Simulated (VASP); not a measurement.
# YHf3 (Pm-3m) in VASP: notebook

YHf3 is run at these levels: PBEsol; tasks: single point, relaxation of cell and atoms.

Everything below comes from runs of VASP 6.6.1. Logs are shortened: lines on timing, memory, paths and dates and some standing lists are left out, and cuts for length are marked.

### Step 1. The cell of the first run

The structure is cubic, space group Pm-3m (No. 221). The conventional cell has a = 4.529 Å, b = 4.529 Å, c = 4.529 Å, α = 90.00°, β = 90.00°, γ = 90.00°. Within 4.2 Å of Y (site symmetry m-3m) lie 12 Hf at 3.20 Å. Within 4.2 Å of Hf (site symmetry 4/mmm) lie 4 Y at 3.20 Å and 8 Hf at 3.20 Å.

### Step 2. Single point, PBEsol

Contents of INCAR:

```
SYSTEM = YHf3
ALGO     = Normal         ! electronic algorithm
EDIFF    = 1E-6           ! SCF threshold, eV
ENCUT    = 500            ! plane-wave cutoff, eV
GGA      = PS             ! functional
GGA_COMPAT= .FALSE.      
ISIF     = 2              ! what is computed and relaxed
ISMEAR   = -1             ! smearing method
LASPH    = .TRUE.         ! aspherical terms in the spheres
LCHARG   = .FALSE.        ! write CHGCAR
LREAL    = .FALSE.        ! projectors in reciprocal space
LWAVE    = .FALSE.        ! write WAVECAR
NBANDS   = 28             ! bands
NELM     = 120            ! most SCF steps
PREC     = Accurate       ! precision mode
SIGMA    = 0.1            ! smearing width, eV
```

Contents of KPOINTS:

```
k-points
0
G
  5 5 5
  0 0 0
```

Contents of POSCAR:

```
YHf3
1.0
    4.5288623671      0.0000000000      0.0000000000
    0.0000000000      4.5288623671      0.0000000000
    0.0000000000      0.0000000000      4.5288623671
Y Hf
1 3
Direct
    0.0000000000      0.0000000000      0.0000000000
    0.0000000000      0.5000000000      0.5000000000
    0.5000000000      0.0000000000      0.5000000000
    0.5000000000      0.5000000000      0.0000000000
```

Potentials or basis: VASP PAW PBE potentials, release 64 (Y_sv, Hf_pv).

The run is started by

```bash
$ cat potpaw_PBE.64/Y_sv/POTCAR potpaw_PBE.64/Hf_pv/POTCAR > POTCAR
$ mpirun -np 1 vasp_std > vasp.out
```

OUTCAR:

```text
SYSTEM = YHf3
   EDIFF = 1E-6
   ENCUT = 500
   GGA = PS
   ISIF = 2
   ISMEAR = -1
   LASPH = .TRUE.
   LREAL = .FALSE.
   NELM = 120
   PREC = Accurate

 ion  position               nearest neighbor table
   1  0.000  0.000  0.000-   2 3.20   3 3.20   4 3.20   2 3.20   3 3.20   2 3.20   4 3.20   2 3.20
                             3 3.20   4 3.20   3 3.20   4 3.20
   2  0.000  0.500  0.500-   1 3.20   3 3.20   4 3.20   1 3.20   4 3.20   1 3.20   3 3.20   1 3.20
                             3 3.20   4 3.20   4 3.20   3 3.20
   3  0.500  0.000  0.500-   1 3.20   2 3.20   4 3.20   1 3.20   4 3.20   2 3.20   4 3.20   4 3.20
                             1 3.20   2 3.20   1 3.20   2 3.20
   4  0.500  0.500  0.000-   1 3.20   2 3.20   3 3.20   2 3.20   3 3.20   1 3.20   3 3.20   3 3.20
                             1 3.20   2 3.20   2 3.20   1 3.20

  LATTYP: Found a simple cubic cell.
 ALAT       =     4.5288623671

  Lattice vectors:

 A1 = (   4.5288623671,   0.0000000000,   0.0000000000)
 A2 = (   0.0000000000,   4.5288623671,   0.0000000000)
 A3 = (   0.0000000000,   0.0000000000,   4.5288623671)

Analysis of symmetry for initial positions (statically):
=====================================================================
 Subroutine PRICEL returns:
 Original cell was already a primitive cell.

 Routine SETGRP: Setting up the symmetry group for a
 simple cubic supercell.

 Subroutine GETGRP returns: Found 48 space group operations
 (whereof 48 operations were pure point group operations)
 out of a pool of 48 trial point group operations.

The static configuration has the point symmetry O_h .

Analysis of symmetry for dynamics (positions and initial velocities):
=====================================================================
 Subroutine PRICEL returns:
 Original cell was already a primitive cell.

 Routine SETGRP: Setting up the symmetry group for a
 simple cubic supercell.

 Subroutine GETGRP returns: Found 48 space group operations
 (whereof 48 operations were pure point group operations)
 out of a pool of 48 trial point group operations.

The dynamic configuration has the point symmetry O_h .

 Subroutine INISYM returns: Found 48 space group operations
 (whereof 48 operations are pure point group operations),
 and found     1 'primitive' translations

----------------------------------------------------------------------------------------

                                     Primitive cell

  volume of cell :      92.8897

  direct lattice vectors                    reciprocal lattice vectors
     4.528862367  0.000000000  0.000000000     0.220806004  0.000000000  0.000000000
     0.000000000  4.528862367  0.000000000     0.000000000  0.220806004  0.000000000
     0.000000000  0.000000000  4.528862367     0.000000000  0.000000000  0.220806004

  length of vectors
     4.528862367  4.528862367  4.528862367     0.220806004  0.220806004  0.220806004

  position of ions in fractional coordinates (direct lattice)
     0.000000000  0.000000000  0.000000000
     0.000000000  0.500000000  0.500000000
     0.500000000  0.000000000  0.500000000
     0.500000000  0.500000000  0.000000000

  ion indices of the primitive-cell ions
   primitive index   ion index
                 1           1
                 2           2
                 3           3
                 4           4

----------------------------------------------------------------------------------------

 KPOINTS: k-points

Automatic generation of k-mesh.
 Grid dimensions read from file:
 generate k-points for:    5    5    5

 Generating k-lattice:

  Cartesian coordinates                     Fractional coordinates (reciprocal lattice)
     0.044161201  0.000000000  0.000000000     0.200000000  0.000000000  0.000000000
     0.000000000  0.044161201  0.000000000     0.000000000  0.200000000  0.000000000
     0.000000000  0.000000000  0.044161201     0.000000000  0.000000000  0.200000000

  Length of vectors
     0.044161201  0.044161201  0.044161201

  Shift w.r.t. Gamma in fractional coordinates (k-lattice)
     0.000000000  0.000000000  0.000000000

 Subroutine IBZKPT returns following result:
 ===========================================

 Found     10 irreducible k-points:

 Following reciprocal coordinates:
            Coordinates               Weight
  0.000000  0.000000  0.000000      1.000000
  0.200000  0.000000  0.000000      6.000000
  0.400000  0.000000  0.000000      6.000000
  0.200000  0.200000  0.000000     12.000000
  0.400000  0.200000  0.000000     24.000000
  0.400000  0.400000  0.000000     12.000000
  0.200000  0.200000  0.200000      8.000000
  0.400000  0.200000  0.200000     24.000000
  0.400000  0.400000  0.200000     24.000000
  0.400000  0.400000  0.400000      8.000000
   k-points           NKPTS =     10   k-points in BZ     NKDIM =     10   number of bands    NBANDS=     28
   number of dos      NEDOS =    301   number of ions     NIONS =      4
   total plane-waves  NPLWV =  46656
   dimension x,y,z NGX =    36 NGY =   36 NGZ =   36
   dimension x,y,z NGXF=    72 NGYF=   72 NGZF=   72
   ions per type =               1   3
   NGX,Y,Z   is equivalent  to a cutoff of  13.21, 13.21, 13.21 a.u.
   NGXF,Y,Z  is equivalent  to a cutoff of  26.43, 26.43, 26.43 a.u.
 SYSTEM =  YHf3
   PREC   = accura    normal or accurate (medium, high low for compatibility)
   ISTART =      0    job   : 0-new  1-cont  2-samecut
   ICHARG =      2    charge: 1-file 2-atom 10-const
   ISPIN  =      1    spin polarized calculation?
   LNONCOLLINEAR =      F non collinear calculations
   LSORBIT =      F    spin-orbit coupling
   LASPH  =      T    aspherical Exc in radial PAW
   ENCUT  =  500.0 eV  36.75 Ry    6.06 a.u.   8.26  8.26  8.26*2*pi/ulx,y,z
   NELM   =    120;   NELMIN=  2; NELMDL= -5     # of ELM steps
   EDIFF  = 0.1E-05   stopping-criterion for ELM
   LREAL  =      F    real-space projection
   EDIFFG = 0.1E-04   stopping-criterion for IOM
   NSW    =      0    number of steps for IOM
   IBRION =     -1    ionic relax: 0-MD 1-quasi-New 2-CG
   NFREE  =      0    steps in history (QN), initial steepest desc. (CG)
   ISIF   =      2    stress and relaxation
   ISYM   =      2    0-nonsym 1-usesym 2-fastsym
   POTIM  = 0.5000    time-step for ionic-motion
   TEBEG  =    0.0;   TEEND  =   0.0 temperature during run
   PSTRESS=    0.0 pullay stress
   NELECT =      41.0000    total number of electrons
   NUPDOWN=      -1.0000    fix difference up-down
   EMIN   =  10.00;   EMAX   =-10.00  energy-range for DOS
   EFERMI =   0.00;   METHOD = LEGACY
   ISMEAR =    -1;   SIGMA  =   0.10  broadening in eV -4-tet -1-fermi 0-gaus
   EFERMI_NEDOS =   21; number of points for ismear=-14 and -15
   IALGO  =     38    algorithm
   IMIX   =      4    mixing-type and parameters
     AMIX     =   0.40;   BMIX     =  1.00
     AMIX_MAG =   1.60;   BMIX_MAG =  1.00
  volume/ion in A,a.u.               =      23.22       156.71
  Fermi-wavevector in a.u.,A,eV,Ry     =   1.246466  2.355479 21.139055  1.553677
  Thomas-Fermi vector in A             =   2.380642
   LORBIT       =      0    0 simple, 1 ext, 2 COOP (PROOUT), +10 PAW based schemes
   GGA     = PS    functional components
   LHFCALC =     F    Hartree Fock is set to
   AEXX    =    0.0000 exact exchange contribution
   IVDW    =     0    specifies the selected vdW correction
   LEPSILON=     F    determine dielectric tensor
   LRPA    =     F    only Hartree local field effects (RPA)
 non-spin polarized calculation
  energy-cutoff  :      500.00
  volume of cell :       92.89
 maximum number of plane-waves:      2373
 NGX is ok and might be reduce to    36

 number of electron      40.9999999 magnetization

 Free energy of the ion-electron system (eV)
  ---------------------------------------------------
  ext. energy  EPLUGINS =         0.00000000
  ---------------------------------------------------
  free energy    TOTEN  =       -37.66596522 eV

  energy without entropy =      -37.47697982  energy(sigma->0) =      -37.57147252

 E-fermi :   4.4816     XC(G=0): -11.1616

 val. band max:        4.4799163995   @ k =   0.4000   0.2000   0.2000
 cond. band min:       4.5218769921   @ k =   0.4000   0.4000   0.4000
 fundamental gap:      0.0419605927
 Fermi energy:         4.4815547859

 k-point     1 :       0.0000    0.0000    0.0000
  band No.  band energies     occupation
      1     -37.0813      2.00000
      2     -26.2261      2.00000
      3     -26.2261      2.00000
      4     -26.2261      2.00000
      5     -25.9490      2.00000
      6     -25.9490      2.00000
[... 20 lines left out ...]
     27       8.6724      0.00000
     28       8.6724      0.00000

 k-point     2 :       0.2000    0.0000    0.0000
  band No.  band energies     occupation
      1     -37.0814      2.00000
      2     -26.1993      2.00000
      3     -26.1993      2.00000
      4     -26.1835      2.00000
      5     -25.9584      2.00000
      6     -25.9584      2.00000
[... 20 lines left out ...]
     27       8.0264      0.00000
     28       8.7704      0.00000

 k-point     3 :       0.4000    0.0000    0.0000
  band No.  band energies     occupation
      1     -37.0816      2.00000
      2     -26.1420      2.00000
      3     -26.1420      2.00000
      4     -26.0767      2.00000
      5     -25.9874      2.00000
      6     -25.9874      2.00000
[... 20 lines left out ...]
     27       7.0299      0.00000
     28       7.0299      0.00000

 k-point     4 :       0.2000    0.2000    0.0000
  band No.  band energies     occupation
      1     -37.0814      2.00000
      2     -26.2082      2.00000
      3     -26.1721      2.00000
      4     -26.1245      2.00000
      5     -26.0059      2.00000
      6     -25.9642      2.00000
[... 144 lines left out ...]
     27       7.0761      0.00000
     28       7.2489      0.00000

 k-point     9 :       0.4000    0.4000    0.2000
  band No.  band energies     occupation
      1     -37.0802      2.00000
      2     -26.2321      2.00000
      3     -26.1859      2.00000
      4     -26.1230      2.00000
      5     -26.1040      2.00000
      6     -25.9111      2.00000
[... 20 lines left out ...]
     27       6.4585      0.00000
     28       6.6729      0.00000

 k-point    10 :       0.4000    0.4000    0.4000
  band No.  band energies     occupation
      1     -37.0790      2.00000
      2     -26.3026      2.00000
      3     -26.1971      2.00000
      4     -26.1971      2.00000
      5     -26.1946      2.00000
      6     -25.8119      2.00000
[... 20 lines left out ...]
     27       5.9563      0.00000
     28       6.2202      0.00000

------------------------ aborting loop because EDIFF is reached ----------------------------------------

  FORCE on cell =-STRESS in cart. coord.  units (eV):
  Direction    XX          YY          ZZ          XY          YZ          ZX
  --------------------------------------------------------------------------------------
  -------------------------------------------------------------------------------------
  Total       -0.2109259     -0.2109259     -0.2109259     -0.0000000     -0.0000000      0.0000000
  in kB       -3.6380875     -3.6380875     -3.6380875     -0.0000000     -0.0000000      0.0000000
  external PRESSURE =      -3.6380875 kB  Pullay stress =       0.0000000 kB

 VOLUME and BASIS-vectors are now :
 -----------------------------------------------------------------------------
  energy-cutoff  :      500.00
  volume of cell :       92.89
      direct lattice vectors                 reciprocal lattice vectors
     4.528862367  0.000000000  0.000000000     0.220806004  0.000000000  0.000000000
     0.000000000  4.528862367  0.000000000     0.000000000  0.220806004  0.000000000
     0.000000000  0.000000000  4.528862367     0.000000000  0.000000000  0.220806004

 POSITION                                       TOTAL-FORCE (eV/Angst)
 -----------------------------------------------------------------------------------
      0.00000      0.00000      0.00000         0.000000      0.000000      0.000000
      0.00000      2.26443      2.26443         0.000000      0.000000      0.000000
      2.26443      0.00000      2.26443         0.000000      0.000000      0.000000
      2.26443      2.26443      0.00000         0.000000      0.000000      0.000000
 -----------------------------------------------------------------------------------
    total drift:                                0.000000      0.000000      0.000000

  FREE ENERGIE OF THE ION-ELECTRON SYSTEM (eV)
  ---------------------------------------------------
  free  energy   TOTEN  =       -37.6659652192 eV

  energy  without entropy=      -37.4769798208  energy(sigma->0) =      -37.57147252
```

Wall time 22 s (1 thread of Intel Xeon 8481C, shared host); peak memory 0.22 GiB.

Results:

```
Free energy            : -37.6660 eV
Pressure               : -0.4 GPa
Band gap on the k mesh : zero (an odd number of electrons rules out a gap without spin polarisation)
```

Caveat: the PAW data sets were made with another functional, which shifts forces and pressure a little; spin-orbit coupling is left out, which moves the levels of the heavy elements.

### Step 3. Relaxation of cell and atoms, PBEsol

This run uses another cell than the first one, of 24.73 Å³/atom.

Contents of INCAR:

```
PREC = Accurate
ENCUT = 500
EDIFF = 1E-7
ISMEAR = -1
SIGMA = 0.1
LREAL = False
LASPH = True
NELM = 120
ALGO = Normal
ISIF = 3
LWAVE = False
LCHARG = False
GGA = PS
IBRION = 2
NSW = 60
EDIFFG = -0.01
GGA_COMPAT = False
NELMIN = 4
```

Contents of KPOINTS:

```
regular mesh
0
Gamma
  5 5 5
```

Contents of POSCAR:

```
YHf3
1.0
    4.6250000000      0.0000000000      0.0000000000
    0.0000000000      4.6250000000      0.0000000000
    0.0000000000      0.0000000000      4.6250000000
Y Hf
1 3
Direct
    0.0000000000      0.0000000000      0.0000000000
    0.0000000000      0.5000000000      0.5000000000
    0.5000000000      0.0000000000      0.5000000000
    0.5000000000      0.5000000000      0.0000000000
```

Potentials or basis: VASP PAW PBE potentials, release 64 (Y_sv, Hf_pv).

The run is started by

```bash
$ cat potpaw_PBE.64/Y_sv/POTCAR potpaw_PBE.64/Hf_pv/POTCAR > POTCAR
$ mpirun -np 1 vasp_std > vasp.out
```

Wall time 92 s (1 thread of Intel Xeon (Emerald Rapids), shared host); peak memory 0.23 GiB.

It converged, with:

```yaml
Free_energy: -37.6673 eV
Relaxed_volume: 23.13 Å³/atom
Relaxed_cell: a = 4.523 Å, b = 4.523 Å, c = 4.523 Å, α = 90.00°, β = 90.00°, γ = 90.00°
Space_group_after_relaxing_to_0.1_Å: Pm-3m (No. 221)
Energy_gained_by_relaxing: 26.9 meV/atom
Ionic_steps: 3
Pressure_after_relaxing: 0.0 GPa
Band_gap_on_the_k_mesh: zero (an odd number of electrons rules out a gap without spin polarisation)
```

Step by step:
| step | energy change (eV) | largest force (eV/Å) | pressure (GPa) | volume (Å³) |
| --- | --- | --- | --- | --- |
| 1 | 0.0000 | 0.0000 | -5.10 | 98.93 |
| 2 | -0.0482 | 0.0000 | 4.46 | 88.08 |
| 3 | -0.1075 | 0.0000 | -0.03 | 92.52 |

Final structure:
```yaml
crystal:
  lattice:
    - [4.52280, 0.00000, 0.00000]
    - [0.00000, 4.52280, 0.00000]
    - [0.00000, 0.00000, 4.52280]
  atoms:
    - { symbol: Y, position: [0.00000, 0.00000, 0.00000] }
    - { symbol: Hf, position: [0.00000, 0.50000, 0.50000] }
    - { symbol: Hf, position: [0.50000, 0.00000, 0.50000] }
    - { symbol: Hf, position: [0.50000, 0.50000, 0.00000] }
```

Levels at points of the mesh, in eV from the Fermi level:
```
           k point  band 17  band 18  band 19  band 20  band 21  band 22  band 23  band 24
(0.00, 0.00, 0.00)    -2.85    -1.98    -1.98    -1.98     1.50     1.50     1.50     2.73
```

Caveat: the highest band isn't always empty, so the run may have too few bands; the PAW data sets were made with another functional, which shifts forces and pressure a little; spin-orbit coupling is left out, which moves the levels of the heavy elements.

The gap in the log of VASP goes by the Fermi energy; the results here count the filled bands.

Refining the calculation:

There is a warning in the output of one of the VASP runs behind these results (YHf3, PBEsol, 5×5×5 mesh):

```
Your highest band is occupied at some k-points! Unless you are
performing a calculation for an insulator or semiconductor, without
unoccupied bands, you have included TOO FEW BANDS!! Please increase
the parameter NBANDS in file INCAR to ensure that the highest band
is unoccupied at all k-points. It is always recommended to include
a few unoccupied bands to accelerate the convergence of
molecular-dynamics runs (even for insulators or semiconductors),
since the presence of unoccupied bands improves wavefunction
prediction and helps to suppress 'band-crossings'.
```

With 24 bands the highest one wasn't always empty. A run without an empty band can't tell whether further states should be occupied, and if they should, its results are off.

So the calculation was run again with this line in the INCAR, all else as before:

```
NBANDS = 34
```

The warning no longer appears.

|  | first run | second run |
| --- | --- | --- |
| energy per atom, σ → 0 (eV) | -9.3934 | -9.3934 |
| relaxed volume per atom (Å³) | 23.13 | 23.13 |
| relaxed length of the first cell vector (Å) | 4.523 | 4.523 |

Here the values hardly move, which could only be known by checking.

Both runs used VASP 6.6.1, the later one in a build with local bug fixes. The second took 82 s on one core of an Intel Xeon Platinum 8259CL, on a shared host.
